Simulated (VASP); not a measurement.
# Al in VASP: relaxation of the atoms with PBE

Aim: the relaxation of the atoms of Al with PBE.

Everything below comes from runs of VASP 6.6.1. Logs are shortened: lines on timing, memory, paths and dates and some standing lists are left out, and cuts for length are marked.

### Step 1. The slab as given

The cell holds a slab with vacuum, 9 atoms: a = 2.857 Å, b = 2.857 Å, c = 33.660 Å, α = 90.00°, β = 90.00°, γ = 60.00°.

The cell was built by a generator and needn't be a form met in nature.

### Step 2. Relaxation of the atoms, PBE

The input, INCAR:

```
PREC = Accurate
ENCUT = 520
EDIFF = 1E-6
ISMEAR = 1
SIGMA = 0.2
LREAL = F
LASPH = T
NELM = 80
ALGO = Normal
ISIF = 2
LWAVE = F
LCHARG = F
GGA = PE
IBRION = 2
NSW = 40
EDIFFG = -0.01
KPAR = 8
```

The input, KPOINTS:

```
regular mesh
0
Gamma
  18 18 1
```

The input, POSCAR:

```
Al
1.0
    2.8567113960      0.0000000000      0.0000000000
    1.4283556980      2.4739846402      0.0000000000
    0.0000000000      0.0000000000     33.6599607002
Al
9
Direct
    0.3333333333      0.3333333333      0.2228166594
    0.6666666667      0.6666666667      0.2921124946
    0.0000000000      0.0000000000      0.3614083297
    0.3333333333      0.3333333333      0.4307041649
    0.6666666667      0.6666666667      0.5000000000
    0.0000000000      0.0000000000      0.5692958351
    0.3333333333      0.3333333333      0.6385916703
    0.6666666667      0.6666666667      0.7078875054
    0.0000000000      0.0000000000      0.7771833406
```

Potentials or basis: VASP PAW PBE potentials, release 64 (Al).

Run with:

```sh
> cat potpaw_PBE.64/Al/POTCAR > POTCAR
> mpirun -np 8 vasp_std > vasp.out
```

OUTCAR:

```text
PREC = Accurate
   ENCUT = 520
   EDIFF = 1E-6
   ISMEAR = 1
   LREAL = F
   LASPH = T
   NELM = 80
   ISIF = 2
   GGA = PE
   IBRION = 2
   NSW = 40
   EDIFFG = -0.01

 ion  position               nearest neighbor table
   1  0.333  0.333  0.223-   2 2.86   2 2.86   2 2.86
   2  0.667  0.667  0.292-   3 2.86   3 2.86   3 2.86   1 2.86   1 2.86   1 2.86
   3  0.000  0.000  0.361-   2 2.86   2 2.86   2 2.86   4 2.86   4 2.86   4 2.86
   4  0.333  0.333  0.431-   5 2.86   5 2.86   5 2.86   3 2.86   3 2.86   3 2.86
   5  0.667  0.667  0.500-   4 2.86   4 2.86   6 2.86   6 2.86   6 2.86   4 2.86
   6  0.000  0.000  0.569-   5 2.86   5 2.86   5 2.86   7 2.86   7 2.86   7 2.86
   7  0.333  0.333  0.639-   8 2.86   8 2.86   8 2.86   6 2.86   6 2.86   6 2.86
   8  0.667  0.667  0.708-   7 2.86   7 2.86   7 2.86   9 2.86   9 2.86   9 2.86
   9  0.000  0.000  0.777-   8 2.86   8 2.86   8 2.86

  LATTYP: Found a hexagonal cell.
 ALAT       =     2.8567113960
 C/A-ratio  =    11.7827655771

  Lattice vectors:

 A1 = (  -1.4283556980,  -2.4739846402,   0.0000000000)
 A2 = (   2.8567113960,   0.0000000000,   0.0000000000)
 A3 = (   0.0000000000,   0.0000000000,  33.6599607002)

Analysis of symmetry for initial positions (statically):
=====================================================================
 Subroutine PRICEL returns:
 Original cell was already a primitive cell.

 Routine SETGRP: Setting up the symmetry group for a
 hexagonal supercell.

 Subroutine GETGRP returns: Found 12 space group operations
 (whereof  6 operations were pure point group operations)
 out of a pool of 24 trial point group operations.

The static configuration has the point symmetry C_3v.
 The point group associated with its full space group is D_3d.

Analysis of symmetry for dynamics (positions and initial velocities):
=====================================================================
 Subroutine PRICEL returns:
 Original cell was already a primitive cell.

 Routine SETGRP: Setting up the symmetry group for a
 hexagonal supercell.

 Subroutine GETGRP returns: Found 12 space group operations
 (whereof  6 operations were pure point group operations)
 out of a pool of 24 trial point group operations.

The dynamic configuration has the point symmetry C_3v.
 The point group associated with its full space group is D_3d.

 Subroutine INISYM returns: Found 12 space group operations
 (whereof  6 operations are pure point group operations),
 and found     1 'primitive' translations

----------------------------------------------------------------------------------------

                                     Primitive cell

  volume of cell :     237.8904

  direct lattice vectors                    reciprocal lattice vectors
     2.856711396  0.000000000  0.000000000     0.350052862 -0.202103114  0.000000000
     1.428355698  2.473984640  0.000000000     0.000000000  0.404206228  0.000000000
     0.000000000  0.000000000 33.659960700     0.000000000  0.000000000  0.029708888

  length of vectors
     2.856711396  2.856711396 33.659960700     0.404206228  0.404206228  0.029708888

  position of ions in fractional coordinates (direct lattice)
     0.333333333  0.333333333  0.222816659
     0.666666667  0.666666667  0.292112495
     0.000000000  0.000000000  0.361408330
     0.333333333  0.333333333  0.430704165
     0.666666667  0.666666667  0.500000000
     0.000000000  0.000000000  0.569295835
     0.333333333  0.333333333  0.638591670
     0.666666667  0.666666667  0.707887505
     0.000000000  0.000000000  0.777183341

  ion indices of the primitive-cell ions
   primitive index   ion index
                 1           1
                 2           2
                 3           3
                 4           4
                 5           5
                 6           6
                 7           7
                 8           8
                 9           9

----------------------------------------------------------------------------------------

 KPOINTS: regular mesh

Automatic generation of k-mesh.
 Grid dimensions read from file:
 generate k-points for:   18   18    1

 Generating k-lattice:

  Cartesian coordinates                     Fractional coordinates (reciprocal lattice)
     0.019447381 -0.011227951  0.000000000     0.055555556 -0.000000000  0.000000000
     0.000000000  0.022455902  0.000000000     0.000000000  0.055555556  0.000000000
     0.000000000  0.000000000  0.029708888     0.000000000  0.000000000  1.000000000

  Length of vectors
     0.022455902  0.022455902  0.029708888

  Shift w.r.t. Gamma in fractional coordinates (k-lattice)
     0.000000000  0.000000000  0.000000000

 Subroutine IBZKPT returns following result:
 ===========================================

 Found     37 irreducible k-points:

 Following reciprocal coordinates:
            Coordinates               Weight
  0.000000  0.000000  0.000000      1.000000
  0.055556  0.000000  0.000000      6.000000
  0.111111  0.000000  0.000000      6.000000
  0.166667  0.000000  0.000000      6.000000
  0.222222 -0.000000  0.000000      6.000000
  0.277778  0.000000  0.000000      6.000000
[... 16 lines left out ...]
  0.444444  0.111111  0.000000     12.000000
  0.500000  0.111111  0.000000     12.000000
 [... further k-points ...]
   k-points           NKPTS =     37   k-points in BZ     NKDIM =     37   number of bands    NBANDS=     18
   number of dos      NEDOS =    301   number of ions     NIONS =      9
   total plane-waves  NPLWV = 144000
   dimension x,y,z NGX =    24 NGY =   24 NGZ =  250
   dimension x,y,z NGXF=    48 NGYF=   48 NGZF=  500
   ions per type =               9
   NGX,Y,Z   is equivalent  to a cutoff of  13.97, 13.97, 12.35 a.u.
   NGXF,Y,Z  is equivalent  to a cutoff of  27.93, 27.93, 24.69 a.u.
 SYSTEM =  unknown system
   PREC   = accura    normal or accurate (medium, high low for compatibility)
   ISTART =      0    job   : 0-new  1-cont  2-samecut
   ICHARG =      2    charge: 1-file 2-atom 10-const
   ISPIN  =      1    spin polarized calculation?
   LNONCOLLINEAR =      F non collinear calculations
   LSORBIT =      F    spin-orbit coupling
   LASPH  =      T    aspherical Exc in radial PAW
   ENCUT  =  520.0 eV  38.22 Ry    6.18 a.u.   5.31  5.31 62.59*2*pi/ulx,y,z
   NELM   =     80;   NELMIN=  2; NELMDL= -5     # of ELM steps
   EDIFF  = 0.1E-05   stopping-criterion for ELM
   LREAL  =      F    real-space projection
   EDIFFG = -.1E-01   stopping-criterion for IOM
   NSW    =     40    number of steps for IOM
   IBRION =      2    ionic relax: 0-MD 1-quasi-New 2-CG
   NFREE  =      1    steps in history (QN), initial steepest desc. (CG)
   ISIF   =      2    stress and relaxation
   ISYM   =      2    0-nonsym 1-usesym 2-fastsym
   POTIM  = 0.5000    time-step for ionic-motion
   TEBEG  =    0.0;   TEEND  =   0.0 temperature during run
   PSTRESS=    0.0 pullay stress
   NELECT =      27.0000    total number of electrons
   NUPDOWN=      -1.0000    fix difference up-down
   EMIN   =  10.00;   EMAX   =-10.00  energy-range for DOS
   EFERMI =   0.00;   METHOD = LEGACY
   ISMEAR =     1;   SIGMA  =   0.20  broadening in eV -4-tet -1-fermi 0-gaus
   EFERMI_NEDOS =   21; number of points for ismear=-14 and -15
   IALGO  =     38    algorithm
   IMIX   =      4    mixing-type and parameters
     AMIX     =   0.40;   BMIX     =  1.00
     AMIX_MAG =   1.60;   BMIX_MAG =  1.00
  volume/ion in A,a.u.               =      26.43       178.37
  Fermi-wavevector in a.u.,A,eV,Ry     =   0.792630  1.497853  8.548025  0.628262
  Thomas-Fermi vector in A             =   1.898406
   LORBIT       =      0    0 simple, 1 ext, 2 COOP (PROOUT), +10 PAW based schemes
   GGA     = PE    functional components
   LHFCALC =     F    Hartree Fock is set to
   AEXX    =    0.0000 exact exchange contribution
   IVDW    =     0    specifies the selected vdW correction
   LEPSILON=     F    determine dielectric tensor
   LRPA    =     F    only Hartree local field effects (RPA)
 conjugate gradient relaxation of ions
 non-spin polarized calculation
 Methfessel and Paxton  Order N= 1 SIGMA  =   0.20
  energy-cutoff  :      520.00
  volume of cell :      237.89
 maximum number of plane-waves:      6454
 NGX is ok and might be reduce to    24
   NGX = 11   NGY = 11   NGZ =125

--------------------------------------- Ionic step        1  -------------------------------------------

 number of electron      27.0000000 magnetization

 Free energy of the ion-electron system (eV)
  ---------------------------------------------------
  entropy T*S    EENTRO =         0.00303663
  ext. energy  EPLUGINS =         0.00000000
  ---------------------------------------------------
  free energy    TOTEN  =       -33.00193727 eV

  energy without entropy =      -33.00497390  energy(sigma->0) =      -33.00294948

------------------------ aborting loop because EDIFF is reached ----------------------------------------

  FORCE on cell =-STRESS in cart. coord.  units (eV):
  Direction    XX          YY          ZZ          XY          YZ          ZX
  --------------------------------------------------------------------------------------
  -------------------------------------------------------------------------------------
  Total       -1.2063667     -1.2063667      0.1566440      0.0000000      0.0000000      0.0000000
  in kB       -8.1248051     -8.1248051      1.0549876      0.0000000      0.0000000      0.0000000
  external PRESSURE =      -5.0648742 kB  Pullay stress =       0.0000000 kB
[... 200 lines left out ...]
  energy  without entropy=      -33.0063810313  energy(sigma->0) =      -33.00453197

--------------------------------------- Ionic step        6  -------------------------------------------

 number of electron      27.0000000 magnetization

 Free energy of the ion-electron system (eV)
  ---------------------------------------------------
  entropy T*S    EENTRO =         0.00267601
  ext. energy  EPLUGINS =         0.00000000
  ---------------------------------------------------
  free energy    TOTEN  =       -33.00364516 eV

  energy without entropy =      -33.00632117  energy(sigma->0) =      -33.00453717

 E-fermi :   3.4862     XC(G=0):  -6.9201

 val. band max:        3.4746742430   @ k =  -0.4444   0.2222   0.0000
 cond. band min:       3.5004828852   @ k =   0.5000   0.2222   0.0000
 fundamental gap:      0.0258086422
 Fermi energy:         3.4862077995

 k-point     1 :       0.0000    0.0000    0.0000
  band No.  band energies     occupation
      1      -7.5493      2.00000
      2      -7.3187      2.00000
      3      -6.9255      2.00000
      4      -6.3820      2.00000
      5      -5.7153      2.00000
      6      -4.9217      2.00000
[... 10 lines left out ...]
     17       7.6411      0.00000
     18       8.9979      0.00000
[... 466 lines left out ...]
      2      -2.4144      2.00000
      3      -2.0349      2.00000
      4      -1.5115      2.00000
      5      -0.8750      2.00000
      6      -0.1680      2.00000
[... 10 lines left out ...]
     17       4.2179     -0.00000
     18       4.4528     -0.00000

 [... further k-points ...]

------------------------ aborting loop because EDIFF is reached ----------------------------------------

  FORCE on cell =-STRESS in cart. coord.  units (eV):
  Direction    XX          YY          ZZ          XY          YZ          ZX
  --------------------------------------------------------------------------------------
  -------------------------------------------------------------------------------------
  Total       -1.2269890     -1.2269890      0.0201822      0.0000000     -0.0000000      0.0000000
  in kB       -8.2636950     -8.2636950      0.1359259      0.0000000     -0.0000000      0.0000000
  external PRESSURE =      -5.4638213 kB  Pullay stress =       0.0000000 kB
[... 24 lines left out ...]
  FREE ENERGIE OF THE ION-ELECTRON SYSTEM (eV)
  ---------------------------------------------------
  free  energy   TOTEN  =       -33.0036451640 eV

  energy  without entropy=      -33.0063211745  energy(sigma->0) =      -33.00453717

 reached required accuracy - stopping structural energy minimisation
```

Run time: 79 s. Hardware: 8 MPI ranks of AMD EPYC 9R45 (Zen 5), shared host; peak memory 0.45 GiB.

Results:

- Free energy: -33.0036 eV
- Energy gained by relaxing: 0.2 meV/atom
- Ionic steps: 6
- Largest force after relaxing: 0.006 eV/Å

Forces on the atoms (eV/Å):
```
Al   0.000  0.000 -0.003
Al   0.000  0.000  0.000
Al   0.000  0.000  0.000
Al   0.000  0.000  0.006
Al   0.000  0.000  0.000
Al   0.000  0.000 -0.006
Al   0.000  0.000  0.000
Al   0.000  0.000  0.000
Al   0.000  0.000  0.003
```

The path:
```tsv
step	energy change (eV)	largest force (eV/Å)	pressure (GPa)
1	0.0000	0.0923	-0.51
2	-0.0011	0.0542	-0.52
3	-0.0016	0.0160	-0.54
4	-0.0016	0.0148	-0.53
5	-0.0017	0.0101	-0.54
6	-0.0017	0.0058	-0.55
```

Final structure:
```yaml
crystal:
  lattice:
    - [2.85671, 0.00000, 0.00000]
    - [1.42836, 2.47398, 0.00000]
    - [0.00000, 0.00000, 33.65996]
  atoms:
    - { symbol: Al, position: [0.33333, 0.33333, 0.22255] }
    - { symbol: Al, position: [0.66667, 0.66667, 0.29245] }
    - { symbol: Al, position: [0.00000, 0.00000, 0.36134] }
    - { symbol: Al, position: [0.33333, 0.33333, 0.43072] }
    - { symbol: Al, position: [0.66667, 0.66667, 0.50000] }
    - { symbol: Al, position: [0.00000, 0.00000, 0.56928] }
    - { symbol: Al, position: [0.33333, 0.33333, 0.63866] }
    - { symbol: Al, position: [0.66667, 0.66667, 0.70755] }
    - { symbol: Al, position: [0.00000, 0.00000, 0.77745] }
```

Levels at points of the mesh, in eV from the Fermi level:
| k point | band 9 | band 10 | band 11 | band 12 | band 13 | band 14 | band 15 | band 16 | band 17 | band 18 |
| --- | --- | --- | --- | --- | --- | --- | --- | --- | --- | --- |
| (0.00, 0.00, 0.00) | -5.14 | -3.97 | -2.51 | -1.03 | 0.47 | 1.92 | 3.11 | 3.95 | 4.15 | 5.51 |
| (0.50, 0.00, 0.00) | -3.45 | -3.36 | -2.86 | -2.38 | -1.65 | -1.35 | -0.54 | -0.46 | 0.70 | 0.72 |

Caveat: the bands computed are all filled at some k points, so no gap is given.

A second look at the settings:

There is a warning in the output of the VASP run above:

```
Your highest band is occupied at some k-points! Unless you are
performing a calculation for an insulator or semiconductor, without
unoccupied bands, you have included TOO FEW BANDS!! Please increase
the parameter NBANDS in file INCAR to ensure that the highest band
is unoccupied at all k-points. It is always recommended to include
a few unoccupied bands to accelerate the convergence of
molecular-dynamics runs (even for insulators or semiconductors),
since the presence of unoccupied bands improves wavefunction
prediction and helps to suppress 'band-crossings'.
```

With 18 bands the highest one wasn't always empty. A run without an empty band can't tell whether further states should be occupied, and if they should, its results are off.

So the calculation was run again with this line in the INCAR, and nothing else changed:

```
NBANDS = 26
```

The warning no longer appears.

|  | first run | second run |
| --- | --- | --- |
| energy per atom, σ → 0 (eV) | -3.6672 | -3.6672 |
| pressure (GPa) | -0.55 | -0.55 |

Here the values hardly move, which could only be known by checking.

Both runs used VASP 6.6.1, the later one in a build with local bug fixes. The second took 9.4 min on one core of an Intel Xeon 6975P-C, on a shared host.
